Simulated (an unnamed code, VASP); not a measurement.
# Cross-check of ZnS2 between VASP and the unnamed code, part 2 of 2

Aim: how closely do two programs agree when they are given the same cell, functional and k mesh? The cell is taken from a series of runs on this material, whose earlier steps may have relaxed, scaled, displaced or heated it; both programs get it as it stands.

VASP 6.6.1 and the unnamed code.

So far: Starting point; VASP: G0W0 gap, PBE0.

### Step 3. The unnamed code: G0W0 gap, PBE0

Level of this step: the unnamed code beside VASP: G0W0 on Kohn-Sham DFT, plane waves, PBE0 (unnamed code).

The unnamed code runs on its default PAW (the set named soft_2) files.

The same cell, functional and mesh now go to the unnamed code, which takes its cutoff from its data sets.

input.yaml reads:

```yaml
crystal:
  lattice:
    - [5.94543046, 0.0, 0.0]
    - [0.0, 5.94543046, 0.0]
    - [0.0, 0.0, 5.94543046]
  atoms:
    - { symbol: Zn, position: [0.5, 0.5, 0.0] }
    - { symbol: Zn, position: [0.5, 0.0, 0.5] }
    - { symbol: Zn, position: [0.0, 0.5, 0.5] }
    - { symbol: Zn, position: [0.0, 0.0, 0.0] }
    - { symbol: S, position: [0.10024639, 0.89975361, 0.39975361] }
    - { symbol: S, position: [0.89975361, 0.39975361, 0.10024639] }
    - { symbol: S, position: [0.39975361, 0.10024639, 0.89975361] }
    - { symbol: S, position: [0.60024639, 0.60024639, 0.60024639] }
    - { symbol: S, position: [0.89975361, 0.10024639, 0.60024639] }
    - { symbol: S, position: [0.10024639, 0.60024639, 0.89975361] }
    - { symbol: S, position: [0.60024639, 0.89975361, 0.10024639] }
    - { symbol: S, position: [0.39975361, 0.39975361, 0.39975361] }
kpoints:
  mp_grid: { grid: [2, 2, 2] }
hamiltonian:
  xc: pbe0
scf:
  occupations: { method: fixed }
gw:
  n_empty_bands: 448
  ecut_chi: 96
  qp_bands: [v4, c4]
  qp_kpoints: band_edges
  screening: { model: contour_deformation }
```

Started as:

```sh
dft run input.yaml --threads 24 --pin off --max-ram 82944MiB --backend cuda --events-out ev --progress --plain --runs-dir out --devices 1 --max-vram 78GiB
```

Numbers of over 12 decimals in the logs are rounded to 6 here.

Log:

```text
GPUs: using 1 of 1 available (devices: 1).
Engine: dft, aarch64-unknown-linux-gnu
Pseudopotentials: kind: paw
Pseudopotential: Zn, paw, valence charge 12, recommended cutoff 420 eV (normal), Zn.paw
Pseudopotential: S, paw, valence charge 6, recommended cutoff 420 eV (normal), S.paw
Functional definition: PBE0
  parameter a = 0.25
  parameter kappa = 0.804
  parameter beta = 0.066725
  exchange = (1 - a)*pbe_x(kappa = kappa, mu = beta*pi^2/3) + a*exact_x
  correlation = pbe_c(beta = beta)
davidson cushion auto → on  (no smearing: the cushion is to keep the highest requested band from converging to the state above it; pin scf.eigensolver.cushion to override)
[...]
Crystal: 12 atoms, lattice volume = 210.160 Å³
Basis set: ecut = 420 eV, 4067 PW (Γ)
Bands: 60, of which v1, the nominal top of the filled ones, is band 48 counted from 1 (47 counted from 0)
Symmetry: 24 space group operations
Space group: Pa-3 (ITA 205), of the structure as read, at distance tolerance 5.9e-5 Å
k-points: 4 of 8
Non-local potential: Zn, projectors of the file, l = 0: 2, l = 1: 2, l = 2: 3, l = 3: 1
Non-local potential: S, projectors of the file, l = 0: 2, l = 1: 2, l = 2: 2
PAW form: soft (Blöchl's): semilocal exchange-correlation on the pseudo side does not see the compensation charge
PAW frozen core: Zn, regenerated for the run's functional, and the local potential with it (the file was generated under x = pbe(κ = 0.804, μ = 0.219515), c = pbe(β = 0.066725))
PAW frozen core: S, regenerated for the run's functional, and the local potential with it (the file was generated under x = pbe(κ = 0.804, μ = 0.219515), c = pbe(β = 0.066725))
PAW one-centre angular grid: Zn, 590 points (default); XC on 64 Gauss nodes
PAW one-centre angular grid: S, 110 points (default); XC on 64 Gauss nodes
Initial density: superposition of atomic densities (neutral atoms: chi_scale 0, normalization atom), corrected by the library's trained network
Initial wavefunctions: pseudopotential atomic-orbital guess
[...]
Functional: x = pbe(κ = 0.804, μ = 0.219515), c = pbe(β = 0.066725), warm-up for x = 0.75 pbe(κ = 0.804, μ = 0.219515) + 0.25 exact, c = pbe(β = 0.066725)
SCF iter   1: F=—  HF=-20496.936389 eV  |F-HF|=—  |Δ(HF+E_count)|=         —  Δρ=2.27e-3  dr2=6.86e-3  ethr=1.77e-3  ⟨swp⟩=10.0  Hψ=1227  notcnv=0
preconditioner: auto → none  [insulator: Δε(μ)=1.749 eV  Ē_g=10.263 eV  n_scr=56 (ndim 8)  ℏωp=25.1 eV  f_vac=0.000]
SCF iter   2: F=—  HF=-20496.939401 eV  |F-HF|=—  |Δ(HF+E_count)|=   3.01e-3  Δρ=1.17e-3  dr2=1.90e-3  ethr=7.15e-6  ⟨swp⟩=5.8  Hψ=959  notcnv=0  defer=1
SCF iter   3: F=-20496.939354 eV  HF=-20496.939034 eV  |F-HF|=3.20e-4  |Δ(HF+E_count)|=   3.67e-4  Δρ=5.56e-4  dr2=3.05e-4  ethr=1.98e-6  ⟨swp⟩=4.0  Hψ=731  notcnv=0
SCF 1 stopped early in 3 iterations: F = -20496.939354 eV  dr2 = 3.05e-4
  greatest PAW one-centre occupation: 0.988 electrons in one spin orbital (limit 2), on the Zn atom at site 0 (counted from 0), in its partial waves of l = 2
[...]
Exchange kernel: α = 0.2500, full range, Wigner–Seitz truncation, v(0) = 4845.8445 eV·Å³, q-mesh 2×2×2, nearest image of the exchange supercell L = 11.89 Å, pair-density grid 30×30×30, without the augmentation charges, whose exchange is taken in its separable form by FFT convolution over the k-point mesh (sized by the pseudopotential files, 40×40×40 at the most), smooth part of the exact exchange by density-matrix convolution in up to 1.47 GiB of GPU memory as planned if the GPU has room (build and FFT work areas not counted)
Frozen-core exchange: fock
SCF iter   1: F=—  HF=-20503.612308 eV  |F-HF|=—  |Δ(HF+E_count)|=         —  Δρ=1.78e-2  dr2=3.30e-1  ethr=3.18e-6  ⟨swp⟩=7.0  Hψ=1375  notcnv=0
preconditioner: auto → none  [insulator: Δε(μ)=3.611 eV  Ē_g=13.399 eV  n_scr=56 (ndim 8)  ℏωp=25.1 eV  f_vac=0.000]
SCF iter   2: F=—  HF=-20503.518898 eV  |F-HF|=—  |Δ(HF+E_count)|=   9.34e-2  Δρ=2.62e-3  dr2=3.10e-2  ethr=3.18e-6  ⟨swp⟩=5.0  Hψ=1063  notcnv=0
[...]
hybrid outer 1: dexx = +9.490e-2 eV, tail = 1.96e-4 eV
[...]
SCF 3 converged in 4 iterations: F = -20503.578687 eV  dr2 = 3.13e-8
hybrid outer 2: dexx = +5.622e-6 eV, tail = 1.48e-7 eV, Δε = 2.89e-3 eV (about 1.04e-4 eV left of the loop's levels)
[...]
k-point 2: bands = [... 44 lower, 5.4242, 5.4242, 5.4242, 5.4242, 10.8193, 10.8193, 10.8193, 10.8193, ... 2 higher]
  k-point 3: bands = [... 44 lower, 4.7117, 4.7117, 4.7117, 4.7117, 11.0252, 11.0252, 11.0252, 11.0252, ... 2 higher]
  guard bands above this table: 6 of the run's 60 bands. The solve was not asked for them (output.publish_guard_bands: true or output.eigenvalues: true publishes all)
--- G₀W₀: contour deformation, 6 samples at zero and on the imaginary axis and 1 off it, 8 q-points, 448 empty bands' worth ---
  eigenvalues of the whole cell's RPA ε∞ on this k-mesh (on a slab, of 1 + 4πα/V) = 5.6457, 5.6457, 5.6457; static W/v taken at q = 0 is 0.177125
  gw.qp_kpoints: band_edges: 4 of 4 stored k-points solved, in 1 pass; an edge of the gap read off the rows below is read off those points alone
    ik  band        ε_KS         Σx   Σc(E_QP)       V_xc       Z   E_QP_lin       E_QP  E_QP is
     0    45      6.4012   -20.5958     2.1877   -18.5530  0.8025     6.5459     6.5461  root
     0    46      6.4012   -20.5958     2.1877   -18.5530  0.8025     6.5459     6.5461  root
     0    47      7.1455   -21.1618     2.1305   -19.2153  0.8036     7.3292     7.3295  root
     0    48      7.1455   -21.1618     2.1305   -19.2153  0.8036     7.3292     7.3295  root
     0    49     10.7742    -8.2400    -4.0363   -12.3407  0.8082    10.8386    10.8385  root
     0    50     11.5229   -10.0623    -4.2838   -14.4054  0.8163    11.5822    11.5821  root
     0    51     12.0501    -9.8784    -4.3800   -14.3814  0.7934    12.1733    12.1731  root
     0    52     12.0501    -9.8784    -4.3800   -14.3814  0.7934    12.1733    12.1731  root
     1    45      5.2547   -20.0596     2.3459   -17.8891  0.7966     5.4298     5.4301  root
     1    46      5.2547   -20.0596     2.3459   -17.8891  0.7966     5.4298     5.4301  root
     1    47      6.9423   -20.6521     2.0872   -18.7466  0.8033     7.1239     7.1242  root
     1    48      6.9423   -20.6521     2.0872   -18.7466  0.8033     7.1239     7.1242  root
     1    49     10.9655    -9.5086    -4.0349   -13.5938  0.8106    11.0157    11.0157  root
     1    50     10.9655    -9.5086    -4.0349   -13.5938  0.8106    11.0157    11.0157  root
     1    51     11.0045    -9.1646    -4.0004   -13.2049  0.8107    11.0444    11.0444  root
     1    52     11.0045    -9.1646    -4.0004   -13.2049  0.8107    11.0444    11.0444  root
     2    45      5.4242   -19.9714     2.2922   -17.8474  0.7977     5.5921     5.5924  root
     2    46      5.4242   -19.9714     2.2922   -17.8474  0.7977     5.5921     5.5924  root
     2    47      5.4242   -19.9714     2.2922   -17.8474  0.7977     5.5921     5.5924  root
     2    48      5.4242   -19.9714     2.2922   -17.8474  0.7977     5.5921     5.5924  root
     2    49     10.8193    -9.1457    -3.9805   -13.1647  0.8143    10.8578    10.8578  root
     2    50     10.8193    -9.1457    -3.9805   -13.1647  0.8143    10.8578    10.8578  root
     2    51     10.8193    -9.1457    -3.9805   -13.1647  0.8143    10.8578    10.8578  root
     2    52     10.8193    -9.1457    -3.9805   -13.1647  0.8143    10.8578    10.8578  root
     3    45      4.7117   -17.6350     2.2548   -15.5232  0.7940     4.8545     4.8548  root
     3    46      4.7117   -17.6350     2.2548   -15.5232  0.7940     4.8545     4.8548  root
     3    47      4.7117   -17.6350     2.2548   -15.5232  0.7940     4.8545     4.8548  root
     3    48      4.7117   -17.6350     2.2548   -15.5232  0.7940     4.8545     4.8548  root
     3    49     11.0252    -8.9087    -3.9677   -12.9185  0.8171    11.0673    11.0673  root
     3    50     11.0252    -8.9087    -3.9677   -12.9185  0.8171    11.0673    11.0673  root
     3    51     11.0252    -8.9087    -3.9677   -12.9185  0.8171    11.0673    11.0673  root
     3    52     11.0252    -8.9087    -3.9677   -12.9185  0.8171    11.0673    11.0673  root
```

Run time: 12 s. Hardware: 1 × NVIDIA GB200 (shared by up to 2 runs) with 24 threads of Arm Neoverse V2, shared host; peak memory 1.7 GiB.

Reading the cycles: dr2 is the Hartree energy of the density residual (eV), the measure of convergence; HF is the Harris–Foulkes estimate of the energy, which meets the free energy F at convergence.

### Step 4. Side by side

Known differences besides the potentials themselves: exact exchange at q = 0 is treated differently, which shows on coarse meshes; VASP keeps PBE cores, the unnamed code makes them for the functional; fixed occupations in the unnamed code, narrow Gaussian smearing in VASP; the data sets hold 96 valence electrons in the unnamed code (on its default PAW (the set named soft_2) files) and 128 in VASP; the cutoff is 420 eV in the unnamed code and 430 eV in VASP; the unnamed code integrates over frequency by contour deformation, VASP on a grid of NOMEGA points; the unnamed code's G0W0 levels solve the quasiparticle equation, VASP's are linearised. Total energies have different zeros and are not compared.

Both answers:

```csv
quantity,unnamed code,VASP,difference
G0W0 gap on the mesh (eV),3.51,3.80,-0.29
Kohn-Sham gap under it (eV),3.63,3.68,-0.05
```

### Step 5. Results

| Item | Value |
| --- | --- |
| difference in G0W0 gap on the mesh (G0W0 gap, PBE0) | -0.29 eV |

The difference in G0W0 gap on the mesh is -0.29 eV (G0W0 gap, PBE0). The data sets hold unlike numbers of valence electrons (96 in the unnamed code and 128 in VASP), so part of the differences may come from the potentials. What causes the difference of the G0W0 gap, PBE0 pair stays open here. Such differences can come from data sets, numerical settings and the points named under the comparisons, not from the functional's error against experiment.

### Going back to the frequency grid

The main run discussed here is from an earlier part, so its input isn't shown above.

VASP gave no warning about it, but the frequency grid of VASP's G0W0 run is coarse. With NOMEGA = 64 and the range left to VASP, the grid reaches 243 eV, and near 10 eV its points lie 1.59 eV apart. A coarse grid also brings a wide broadening, because the default CSHIFT goes as OMEGAMAX/NOMEGA, and that shifts the quasiparticle levels.

The cure is more frequencies, with the end of the grid's dense part (OMEGAMAX) set by hand. CSHIFT is fixed as well, or the broadening would change with every grid. After a fresh ground state and empty bands, the GW step runs with these changes:

```diff
-NOMEGA = 64
+NOMEGA = 384
+MAXMEM = 1400
+OMEGAMAX = 30
+CSHIFT = 0.2
```

MAXMEM only caps each rank's memory. Started by `mpirun -np 32 vasp_std`, it gives these band edges in OUTCAR:

```text
 k-point   1 :       0.0000    0.0000    0.0000
  band No.  KS-energies  QP-energies   sigma(KS)   V_xc(KS)     V^pw_x(r,r')   Z            occupation Imag(sigma)
    ...
     64       4.7348       4.9405     -16.0630     -16.3197     -18.2337       0.8014       2.0000       0.0246
     65       8.4119       8.4948     -10.5820     -10.6853      -6.6030       0.8033       0.0000      -0.0373
```

All runs of the test:

| run | NOMEGA | OMEGAMAX (eV) | CSHIFT (eV) | spacing near 10 eV (eV) | gap (eV) |
| --- | --- | --- | --- | --- | --- |
| first run | 64 | default | default | 1.59 | 3.796 |
| the same again | 64 | default | default | 1.59 | 3.796 |
| test | 192 | 30 | 0.4 | 0.30 | 3.563 |
| test | 192 | 30 | 0.2 | 0.30 | 3.555 |
| rerun | 384 | 30 | 0.2 | 0.15 | 3.554 |

Doubling the grid from 192 to 384 points moves the gap by 1 meV. Halving the broadening from 0.4 to 0.2 eV moves it by 8 meV. So the frequency integration is now good to about 0.02 eV. The first run was on 1 × NVIDIA H100 80GB HBM3 (shared with other runs) with 1 MPI rank × 3 threads of AMD EPYC 7R13 (Zen 3), shared host. The new runs used another build of VASP 6.6.1, on 32 MPI ranks of AMD EPYC (Zen 5) in a virtual machine, shared host.

The quasiparticle gap on this mesh is 3.55 eV, not 3.80 eV: the first grid put it 0.24 eV (7 %) too high. The GW correction to the starting gap is -0.12 eV in place of +0.12 eV. Anything else that rests on VASP's first quasiparticle levels still carries the first grid's error. Convergence in the bands, the response cutoff and the k mesh is a separate matter, which this test doesn't settle.

Beside the unnamed code, whose run is unchanged:

| quantity (eV) | unnamed code | VASP, first | VASP, rerun | difference, first | difference, rerun |
| --- | --- | --- | --- | --- | --- |
| G0W0 gap | 3.51 | 3.80 | 3.55 | -0.29 | -0.05 |

The two programs' G0W0 gaps were 0.29 eV apart, and now are 0.05 eV apart. Most of the first difference came from VASP's frequency grid.

[Lines on the potential files, build, host, timing and source positions are cut from VASP's logs without a mark.]

[Logs are printed without paths, hosts, clocks, repeated set-up lines and the standing remarks that a program may print on its own settings, such as how far it seeks lower states.]

[Hosts, paths, dates, database ids (printed as entryN), source tags and the programs' standing remarks are cut or masked in the printed files.]

[VASP runs that did not converge can be left out without a line of their own.]
